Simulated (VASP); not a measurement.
# SiC (F-43m) in VASP: notebook

Runs on SiC. Level: PBE. Tasks: G0W0 quasiparticle levels.

Program: VASP 6.6.1. These are calculated values, not measurements. Logs are shortened: lines on timing, memory, paths and dates and some standing lists are left out, and cuts for length are marked.

### 1 The cell of the first run

The structure is cubic, space group F-43m (No. 216). The conventional cell has a = 4.358 Å, b = 4.358 Å, c = 4.358 Å, α = 90.00°, β = 90.00°, γ = 90.00°. Within 2.5 Å of Si (site symmetry -43m) lie 4 C at 1.89 Å. C (site symmetry -43m) has 4 Si at 1.89 Å within 2.5 Å.

### 2 G0W0 quasiparticle levels, PBE

Contents of POSCAR:

```
SiC
1.0
    0.0000000000      2.1790000000      2.1790000000
    2.1790000000      0.0000000000      2.1790000000
    2.1790000000      2.1790000000      0.0000000000
Si C
1 1
Direct
    0.0000000000      0.0000000000      0.0000000000
    0.2500000000      0.2500000000      0.2500000000
```

Contents of INCAR.step1:

```
SYSTEM = SiC
PREC = Accurate ; ENCUT = 500
EDIFF = 1E-8 ; ISMEAR = 0
SIGMA = 0.01 ; LREAL = .False.
LASPH = .True. ; NELM = 60
ALGO = Normal ; LWAVE = .True.
LCHARG = .False. ; GGA = PE
```

Contents of INCAR.step2:

```
SYSTEM = SiC
PREC = Accurate ; ENCUT = 500
EDIFF = 1E-8 ; ISMEAR = 0
SIGMA = 0.01 ; LREAL = .False.
LASPH = .True. ; NELM = 1
ALGO = Exact ; LWAVE = .True.
LCHARG = .False. ; GGA = PE
NBANDS = 404 ; LOPTICS = .True.
ISTART = 1
```

Contents of INCAR.step3:

```
SYSTEM = SiC
PREC = Accurate ; ENCUT = 500
EDIFF = 1E-8 ; ISMEAR = 0
SIGMA = 0.01 ; LREAL = .False.
LASPH = .True. ; ALGO = EVGW0
LWAVE = .False. ; LCHARG = .False.
GGA = PE ; NELMGW = 1
NBANDS = 404 ; ENCUTGW = 200
NOMEGA = 48 ; PRECFOCK = Fast
ISTART = 1 ; NBANDSGW = 12
```

Contents of KPOINTS:

```
Automatic mesh
0
Gamma
  2 2 2
  0 0 0
```

Potentials or basis: VASP PAW PBE potentials, release 64 (Si_GW, C_GW).

Launch:

```
$ cat potpaw_PBE.64/Si_GW/POTCAR potpaw_PBE.64/C_GW/POTCAR > POTCAR
$ cp INCAR.step1 INCAR
$ mpirun -np 1 vasp_std > vasp.out
$ cp INCAR.step2 INCAR
$ mpirun -np 1 vasp_std > vasp.out
$ cp INCAR.step3 INCAR
$ mpirun -np 1 vasp_std > vasp.out
```

OUTCAR:

```text
SYSTEM = SiC
   PREC = Accurate
   ENCUT = 500
   EDIFF = 1E-8
   ISMEAR = 0
   LREAL = .False.
   LASPH = .True.
   GGA = PE
   NELMGW = 1
   ENCUTGW = 200
   PRECFOCK = Fast
   ISTART = 1

 ion  position               nearest neighbor table
   1  0.000  0.000  0.000-   2 1.89   2 1.89   2 1.89   2 1.89
   2  0.250  0.250  0.250-   1 1.89   1 1.89   1 1.89   1 1.89

  LATTYP: Found a face centered cubic cell.
 ALAT       =     4.3580000000

  Lattice vectors:

 A1 = (   0.0000000000,   2.1790000000,   2.1790000000)
 A2 = (   2.1790000000,   0.0000000000,   2.1790000000)
 A3 = (   2.1790000000,   2.1790000000,   0.0000000000)

Analysis of symmetry for initial positions (statically):
=====================================================================
 Subroutine PRICEL returns:
 Original cell was already a primitive cell.

 Routine SETGRP: Setting up the symmetry group for a
 face centered cubic supercell.

 Subroutine GETGRP returns: Found 24 space group operations
 (whereof 24 operations were pure point group operations)
 out of a pool of 48 trial point group operations.

The static configuration has the point symmetry T_d .

Analysis of symmetry for dynamics (positions and initial velocities):
=====================================================================
 Subroutine PRICEL returns:
 Original cell was already a primitive cell.

 Routine SETGRP: Setting up the symmetry group for a
 face centered cubic supercell.

 Subroutine GETGRP returns: Found 24 space group operations
 (whereof 24 operations were pure point group operations)
 out of a pool of 48 trial point group operations.

The dynamic configuration has the point symmetry T_d .

 Subroutine INISYM returns: Found 24 space group operations
 (whereof 24 operations are pure point group operations),
 and found     1 'primitive' translations

----------------------------------------------------------------------------------------

                                     Primitive cell

  volume of cell :      20.6920

  direct lattice vectors                    reciprocal lattice vectors
     0.000000000  2.179000000  2.179000000    -0.229463056  0.229463056  0.229463056
     2.179000000  0.000000000  2.179000000     0.229463056 -0.229463056  0.229463056
     2.179000000  2.179000000  0.000000000     0.229463056  0.229463056 -0.229463056

  length of vectors
     3.081571352  3.081571352  3.081571352     0.397441672  0.397441672  0.397441672

  position of ions in fractional coordinates (direct lattice)
     0.000000000  0.000000000  0.000000000
     0.250000000  0.250000000  0.250000000

  ion indices of the primitive-cell ions
   primitive index   ion index
                 1           1
                 2           2

----------------------------------------------------------------------------------------

 KPOINTS: Automatic mesh

Automatic generation of k-mesh.
 Grid dimensions read from file:
 generate k-points for:    2    2    2

 Generating k-lattice:

  Cartesian coordinates                     Fractional coordinates (reciprocal lattice)
    -0.114731528  0.114731528  0.114731528     0.500000000  0.000000000  0.000000000
     0.114731528 -0.114731528  0.114731528     0.000000000  0.500000000  0.000000000
     0.114731528  0.114731528 -0.114731528     0.000000000  0.000000000  0.500000000

  Length of vectors
     0.198720836  0.198720836  0.198720836

  Shift w.r.t. Gamma in fractional coordinates (k-lattice)
     0.000000000  0.000000000  0.000000000

 Subroutine IBZKPT returns following result:
 ===========================================

 Found      3 irreducible k-points:

 Following reciprocal coordinates:
            Coordinates               Weight
  0.000000  0.000000  0.000000      1.000000
  0.500000  0.000000  0.000000      4.000000
  0.500000  0.500000  0.000000      3.000000
   k-points           NKPTS =      3   k-points in BZ     NKDIM =      8   number of bands    NBANDS=    404
   number of dos      NEDOS =    301   number of ions     NIONS =      2
   total plane-waves  NPLWV =  13824
   dimension x,y,z NGX =    24 NGY =   24 NGZ =   24
   dimension x,y,z NGXF=    48 NGYF=   48 NGZF=   48
   ions per type =               1   1
   NGX,Y,Z   is equivalent  to a cutoff of  12.95, 12.95, 12.95 a.u.
   NGXF,Y,Z  is equivalent  to a cutoff of  25.90, 25.90, 25.90 a.u.
 SYSTEM =  SiC
   PREC   = accura    normal or accurate (medium, high low for compatibility)
   ISTART =      1    job   : 0-new  1-cont  2-samecut
   ICHARG =      0    charge: 1-file 2-atom 10-const
   ISPIN  =      1    spin polarized calculation?
   LNONCOLLINEAR =      F non collinear calculations
   LSORBIT =      F    spin-orbit coupling
   LASPH  =      T    aspherical Exc in radial PAW
   ENCUT  =  500.0 eV  36.75 Ry    6.06 a.u.   5.62  5.62  5.62*2*pi/ulx,y,z
   NELM   =     60;   NELMIN=  2; NELMDL=  0     # of ELM steps
   EDIFF  = 0.1E-07   stopping-criterion for ELM
   LREAL  =      F    real-space projection
   EDIFFG = 0.1E-06   stopping-criterion for IOM
   NSW    =      0    number of steps for IOM
   IBRION =     -1    ionic relax: 0-MD 1-quasi-New 2-CG
   NFREE  =      0    steps in history (QN), initial steepest desc. (CG)
   ISIF   =      0    stress and relaxation
   ISYM   =      3    0-nonsym 1-usesym 2-fastsym
   POTIM  = 0.5000    time-step for ionic-motion
   TEBEG  =    0.0;   TEEND  =   0.0 temperature during run
   PSTRESS=    0.0 pullay stress
   NELECT =       8.0000    total number of electrons
   NUPDOWN=      -1.0000    fix difference up-down
   EMIN   =  10.00;   EMAX   =-10.00  energy-range for DOS
   EFERMI =   0.00;   METHOD = LEGACY
   ISMEAR =     0;   SIGMA  =   0.01  broadening in eV -4-tet -1-fermi 0-gaus
   EFERMI_NEDOS =   21; number of points for ismear=-14 and -15
   IALGO  =     38    algorithm
   IMIX   =      4    mixing-type and parameters
     AMIX     =   0.40;   BMIX     =  1.00
     AMIX_MAG =   1.60;   BMIX_MAG =  1.00
  volume/ion in A,a.u.               =      10.35        69.82
  Fermi-wavevector in a.u.,A,eV,Ry     =   1.192626  2.253736 19.352338  1.422357
  Thomas-Fermi vector in A             =   2.328660
   LORBIT       =      0    0 simple, 1 ext, 2 COOP (PROOUT), +10 PAW based schemes
   GGA     = PE    functional components
   LHFCALC =     T    Hartree Fock is set to
   PRECFOCK=fast      Normal, Fast or Accurate (Low or Medium for compatibility)
   ENCUT4O =  -1.0   cutoff for four orbital integrals eV
   NKREDX  =     1    reduce k-point grid by
   NKREDY  =     1    reduce k-point grid by
   NKREDZ  =     1    reduce k-point grid by
   AEXX    =    1.0000 exact exchange contribution
   HFSCREEN=    0.0000 screening length (either q_TF or 0.3 A-1)
   HFSCREENC=   0.0000 screening length for correlation (either q_TF or 0.3 A-1)
   ENCUTFOCK=  -1.0 apply spherical cutoff to Coloumb kernel
   IVDW    =     0    specifies the selected vdW correction
   LEPSILON=     F    determine dielectric tensor
   LRPA    =     F    only Hartree local field effects (RPA)
   LRPAFORCE           =     F    calculate RPA forces
   ENCUTGW             = 200.0    cutoff for response function in eV
   ENCUTGWSOFT         = 160.0    soft cutoff for Coulomb kernel in GW response function in eV
   ENCUTLF             =  -1.0    cutoff for local field effects
   NELMGW              =     1    number of iterations in solving QP/BSE equation
   NELMHF              =     1    number of iterations in the inner HF iteration
   NKREDLFX            =     1    NKREDLFY  =   1   NKREDLFZ  =   1
 non-spin polarized calculation
 Gauss-broadening in eV      SIGMA  =   0.01
  energy-cutoff  :      500.00
  volume of cell :       20.69
 maximum number of plane-waves:       544
 NGX is ok and might be reduce to    24
  NGX = 14; NGY = 14; NGZ = 14
   NGX = 11   NGY = 11   NGZ = 11
 maximum number of plane-waves:       138

 QP shifts <psi_nk| G(iteration)W_0 |psi_nk>: iteration 1
 for sc-GW calculations column KS-energies equals QP-energies in previous step
 and V_xc(KS)=  KS-energies - (<T + V_ion + V_H > + <T+V_H+V_ion>^1  + <V_x>^1)

 k-point   1 :       0.0000    0.0000    0.0000
  band No.  KS-energies  QP-energies   sigma(KS)   V_xc(KS)     V^pw_x(r,r')   Z            occupation Imag(sigma)

      1      -7.3380      -8.7489     -14.6905     -12.6184     -21.3543       0.6809       2.0000       0.9998
      2       8.3135       7.4999     -15.8654     -14.8289     -18.8161       0.7848       2.0000       0.0804
      3       8.3135       7.4999     -15.8654     -14.8289     -18.8161       0.7848       2.0000       0.0804
      4       8.3135       7.4999     -15.8654     -14.8289     -18.8161       0.7848       2.0000       0.0804
      5      14.4716      14.5703     -12.9301     -13.0634      -6.3706       0.7404       0.0000      -0.1065
      6      15.1513      15.3568     -11.1791     -11.4411      -5.0772       0.7844       0.0000      -0.1470
      7      15.1513      15.3568     -11.1791     -11.4411      -5.0772       0.7844       0.0000      -0.1470
      8      15.1513      15.3568     -11.1791     -11.4411      -5.0772       0.7844       0.0000      -0.1470
      9      22.3472      22.7282     -10.8956     -11.3701      -4.3303       0.8029       0.0000      -0.2044
     10      22.3472      22.7282     -10.8956     -11.3701      -4.3303       0.8029       0.0000      -0.2044
     11      24.3769      24.2162      -9.7065      -9.5153      -2.5991       0.8410       0.0000      -0.6284
     12      25.1518      25.0258     -10.1812     -10.0281      -2.7489       0.8220       0.0000      -0.7678

 k-point   2 :       0.5000    0.0000    0.0000
  band No.  KS-energies  QP-energies   sigma(KS)   V_xc(KS)     V^pw_x(r,r')   Z            occupation Imag(sigma)

      1      -3.6651      -5.1459     -15.6892     -13.7288     -21.4486       0.7554       2.0000       0.9744
      2      -0.5401      -1.6766     -13.3817     -11.8950     -17.5133       0.7645       2.0000       0.3076
      3       7.1998       6.3314     -15.5261     -14.4169     -18.6216       0.7829       2.0000       0.1117
      4       7.1998       6.3314     -15.5261     -14.4169     -18.6216       0.7829       2.0000       0.1117
      5      13.4657      13.5869     -11.9831     -12.1365      -5.9560       0.7907       0.0000      -0.1258
      6      15.0726      15.2257     -10.7505     -10.9435      -4.7408       0.7938       0.0000      -0.1558
      7      15.0726      15.2257     -10.7505     -10.9435      -4.7408       0.7938       0.0000      -0.1558
      8      18.1838      18.0855     -11.5171     -11.3930      -4.6597       0.7925       0.0000      -0.3873
      9      24.3522      24.4687     -11.3446     -11.4937      -4.0658       0.7809       0.0000      -0.5487
     10      25.1414      25.4574     -11.0580     -11.4696      -3.5104       0.7679       0.0000      -0.6721
     11      25.1414      25.4574     -11.0580     -11.4696      -3.5104       0.7679       0.0000      -0.6721
     12      28.2771      28.7076     -11.6426     -12.1846      -4.3722       0.7944       0.0000      -0.5254

 k-point   3 :       0.5000    0.5000    0.0000
  band No.  KS-energies  QP-energies   sigma(KS)   V_xc(KS)     V^pw_x(r,r')   Z            occupation Imag(sigma)

      1      -2.1456      -3.5935     -15.9988     -14.2374     -21.5509       0.8221       2.0000       1.0735
      2       0.2166      -0.8814     -13.8700     -12.4200     -18.0020       0.7572       2.0000       0.2537
      3       4.9554       3.9803     -14.7035     -13.4480     -18.0643       0.7767       2.0000       0.1271
      4       4.9554       3.9803     -14.7035     -13.4480     -18.0643       0.7767       2.0000       0.1271
      5       9.2508       9.0853     -10.4912     -10.2857      -5.0882       0.8054       0.0000      -0.1345
      6      12.2235      12.2270     -10.6181     -10.6224      -5.0161       0.8217       0.0000      -0.1178
      7      22.1307      22.5582     -12.2667     -12.8135      -4.7278       0.7818       0.0000      -0.5965
      8      22.1307      22.5582     -12.2667     -12.8135      -4.7278       0.7818       0.0000      -0.5965
      9      23.1815      23.6892     -13.4625     -14.1375      -6.0009       0.7522       0.0000      -0.4249
     10      27.8744      28.2512     -10.6140     -11.0979      -2.8467       0.7787       0.0000      -0.8191
     11      30.1164      30.6913     -12.0524     -12.7827      -4.6705       0.7871       0.0000      -0.5407
     12      30.1164      30.6913     -12.0524     -12.7827      -4.6705       0.7871       0.0000      -0.5407
```

Wall time 61 s (1 thread of AMD EPYC, shared host); peak memory 0.14 GiB.

Results:

| Property | Result |
| --- | --- |
| Quasiparticle gap | 1.59 eV |
| Least direct quasiparticle gap | 5.11 eV |
| Band gap of the starting levels on the mesh | 0.94 eV |
| Least direct gap of the starting levels on the mesh | 4.30 eV |

Caveat: the k points lie up to 1.25 Å⁻¹ apart; screening cutoff and mesh are small and nothing is extrapolated, so the quasiparticle values aren't converged.

### 3 G0W0 quasiparticle levels, PBE

POSCAR is that of step 2.

Contents of INCAR.step1:

```
SYSTEM = SiC
PREC = Accurate
ENCUT = 500
EDIFF = 1E-8
ISMEAR = 0
SIGMA = 0.01
LREAL = .False.
LASPH = .True.
NELM = 60
ALGO = Normal
LWAVE = .True.
LCHARG = .False.
GGA = PE
```

Contents of INCAR.step2:

```
SYSTEM = SiC
PREC = Accurate
ENCUT = 500
EDIFF = 1E-8
ISMEAR = 0
SIGMA = 0.01
LREAL = .False.
LASPH = .True.
NELM = 1
ALGO = Exact
LWAVE = .True.
LCHARG = .False.
GGA = PE
NBANDS = 404
LOPTICS = .True.
ISTART = 1
```

Contents of INCAR.step3:

```
SYSTEM = SiC
PREC = Accurate
ENCUT = 500
EDIFF = 1E-8
ISMEAR = 0
SIGMA = 0.01
LREAL = .False.
LASPH = .True.
ALGO = EVGW0
LWAVE = .False.
LCHARG = .False.
GGA = PE
NELMGW = 1
NBANDS = 404
ENCUTGW = 200
NOMEGA = 48
PRECFOCK = Fast
ISTART = 1
NBANDSGW = 12
```

Contents of KPOINTS:

```
regular mesh
0
Gamma
  2 2 2
  0 0 0
```

Potentials or basis: VASP PAW PBE potentials, release 64 (Si_GW, C_GW).

Launch:

```
$ cat potpaw_PBE.64/Si_GW/POTCAR potpaw_PBE.64/C_GW/POTCAR > POTCAR
$ cp INCAR.step1 INCAR
$ mpirun -np 1 vasp_std > vasp.out
$ cp INCAR.step2 INCAR
$ mpirun -np 1 vasp_std > vasp.out
$ cp INCAR.step3 INCAR
$ mpirun -np 1 vasp_std > vasp.out
```

OUTCAR:

```text
SYSTEM = SiC
   PREC = Accurate
   ENCUT = 500
   EDIFF = 1E-8
   ISMEAR = 0
   LREAL = .False.
   LASPH = .True.
   GGA = PE
   NELMGW = 1
   ENCUTGW = 200
   PRECFOCK = Fast
   ISTART = 1

 ion  position               nearest neighbor table
   1  0.000  0.000  0.000-   2 1.89   2 1.89   2 1.89   2 1.89
   2  0.250  0.250  0.250-   1 1.89   1 1.89   1 1.89   1 1.89

  LATTYP: Found a face centered cubic cell.
 ALAT       =     4.3580000000

  Lattice vectors:

 A1 = (   0.0000000000,   2.1790000000,   2.1790000000)
 A2 = (   2.1790000000,   0.0000000000,   2.1790000000)
 A3 = (   2.1790000000,   2.1790000000,   0.0000000000)

Analysis of symmetry for initial positions (statically):
=====================================================================
[... 144 lines left out ...]
   ENCUTLF             =  -1.0    cutoff for local field effects
   NELMGW              =     1    number of iterations in solving QP/BSE equation
   NELMHF              =     1    number of iterations in the inner HF iteration
   NKREDLFX            =     1    NKREDLFY  =   1   NKREDLFZ  =   1
 non-spin polarized calculation
 Gauss-broadening in eV      SIGMA  =   0.01
  energy-cutoff  :      500.00
  volume of cell :       20.69
 maximum number of plane-waves:       544
 NGX is ok and might be reduce to    24
  NGX = 14; NGY = 14; NGZ = 14
   NGX = 11   NGY = 11   NGZ = 11
 maximum number of plane-waves:       138

 QP shifts <psi_nk| G(iteration)W_0 |psi_nk>: iteration 1
 for sc-GW calculations column KS-energies equals QP-energies in previous step
 and V_xc(KS)=  KS-energies - (<T + V_ion + V_H > + <T+V_H+V_ion>^1  + <V_x>^1)

 k-point   1 :       0.0000    0.0000    0.0000
  band No.  KS-energies  QP-energies   sigma(KS)   V_xc(KS)     V^pw_x(r,r')   Z            occupation Imag(sigma)

      1      -7.3380      -8.7489     -14.6905     -12.6184     -21.3543       0.6809       2.0000       0.9998
      2       8.3135       7.4999     -15.8654     -14.8289     -18.8161       0.7848       2.0000       0.0804
      3       8.3135       7.4999     -15.8654     -14.8289     -18.8161       0.7848       2.0000       0.0804
      4       8.3135       7.4999     -15.8654     -14.8289     -18.8161       0.7848       2.0000       0.0804
      5      14.4716      14.5703     -12.9301     -13.0634      -6.3706       0.7404       0.0000      -0.1065
      6      15.1513      15.3568     -11.1791     -11.4411      -5.0772       0.7844       0.0000      -0.1470
      7      15.1513      15.3568     -11.1791     -11.4411      -5.0772       0.7844       0.0000      -0.1470
      8      15.1513      15.3568     -11.1791     -11.4411      -5.0772       0.7844       0.0000      -0.1470
      9      22.3472      22.7282     -10.8956     -11.3701      -4.3303       0.8029       0.0000      -0.2044
     10      22.3472      22.7282     -10.8956     -11.3701      -4.3303       0.8029       0.0000      -0.2044
     11      24.3769      24.2162      -9.7065      -9.5153      -2.5991       0.8410       0.0000      -0.6284
     12      25.1518      25.0258     -10.1812     -10.0281      -2.7489       0.8220       0.0000      -0.7678
[... 20 lines left out ...]
      1      -2.1456      -3.5935     -15.9988     -14.2374     -21.5509       0.8221       2.0000       1.0735
      2       0.2166      -0.8814     -13.8700     -12.4200     -18.0020       0.7572       2.0000       0.2537
      3       4.9554       3.9803     -14.7035     -13.4480     -18.0643       0.7767       2.0000       0.1271
      4       4.9554       3.9803     -14.7035     -13.4480     -18.0643       0.7767       2.0000       0.1271
      5       9.2508       9.0853     -10.4912     -10.2857      -5.0882       0.8054       0.0000      -0.1345
      6      12.2235      12.2270     -10.6181     -10.6224      -5.0161       0.8217       0.0000      -0.1178
      7      22.1307      22.5582     -12.2667     -12.8135      -4.7278       0.7818       0.0000      -0.5965
      8      22.1307      22.5582     -12.2667     -12.8135      -4.7278       0.7818       0.0000      -0.5965
      9      23.1815      23.6892     -13.4625     -14.1375      -6.0009       0.7522       0.0000      -0.4249
     10      27.8744      28.2512     -10.6140     -11.0979      -2.8467       0.7787       0.0000      -0.8191
     11      30.1164      30.6913     -12.0524     -12.7827      -4.6705       0.7871       0.0000      -0.5407
     12      30.1164      30.6913     -12.0524     -12.7827      -4.6705       0.7871       0.0000      -0.5407
```

OUTCAR.step1:

```text
SYSTEM = SiC
   PREC = Accurate
   ENCUT = 500
   EDIFF = 1E-8
   ISMEAR = 0
   LREAL = .False.
   LASPH = .True.
[... 230 lines left out ...]
      0.00000      0.00000      0.00000         0.000000      0.000000      0.000000
      1.08950      1.08950      1.08950        -0.000000     -0.000000     -0.000000
 -----------------------------------------------------------------------------------
    total drift:                                0.000000      0.000000      0.000000

  FREE ENERGIE OF THE ION-ELECTRON SYSTEM (eV)
  ---------------------------------------------------
  free  energy   TOTEN  =       -12.5555496648 eV

  energy  without entropy=      -12.5555496648  energy(sigma->0) =      -12.55554966
```

Run time: 14 s. Hardware: 1 thread of AMD EPYC 9R45 (Zen 5), shared host; peak memory 0.15 GiB.

What came out:

* Quasiparticle gap: 1.59 eV
* Least direct quasiparticle gap: 5.11 eV
* Band gap of the starting levels on the mesh: 0.94 eV
* Least direct gap of the starting levels on the mesh: 4.30 eV

Caveat: the k points lie up to 1.25 Å⁻¹ apart; screening cutoff and mesh are small and nothing is extrapolated, so the quasiparticle values aren't converged.

A closer look at the VASP input:

There is a warning in the output of one of the VASP runs behind these results (SiC, GW on PBE, 2×2×2 mesh):

```
Automatic setting of frequency mesh for GW failed. Frequency mesh
properly not suitable for determining QP energies. Consider
increasing number of kpoints.
```

The frequency grid, with NOMEGA = 48 and OMEGAMAX left to VASP, is too coarse for a Kohn–Sham gap of 0.94 eV. The warning speaks of k-points, but it appears when OMEGAMAX/NOMEGA is more than about half the Kohn–Sham gap, and a denser frequency grid ends it on the same k mesh.

So the calculation was run again with these lines in the INCAR, and nothing else changed:

```
NOMEGA = 96
OMEGAMAX = 30
```

The warning no longer appears. A third run, with NOMEGA = 192, tests whether that is enough.

|  | first run | second run | third run |
| --- | --- | --- | --- |
| quasiparticle gap (eV) | 1.59 | 1.54 | 1.64 |
| least direct quasiparticle gap (eV) | 5.11 | 5.11 | 5.13 |

The gap is not yet settled: the two finer grids differ by 0.10 eV. VASP's default broadening (CSHIFT) shrinks with the grid's spacing, so finer grids also sharpen the poles, and the three values, 1.54 to 1.64 eV, show the uncertainty from this source. The k mesh, the bands and the response cutoff are unchanged, so this says nothing about their convergence.

All runs used VASP 6.6.1, the later ones in a build with local bug fixes that don't change this comparison. The second took 10 s on one core of an Intel Xeon 6975P-C, on a shared host.
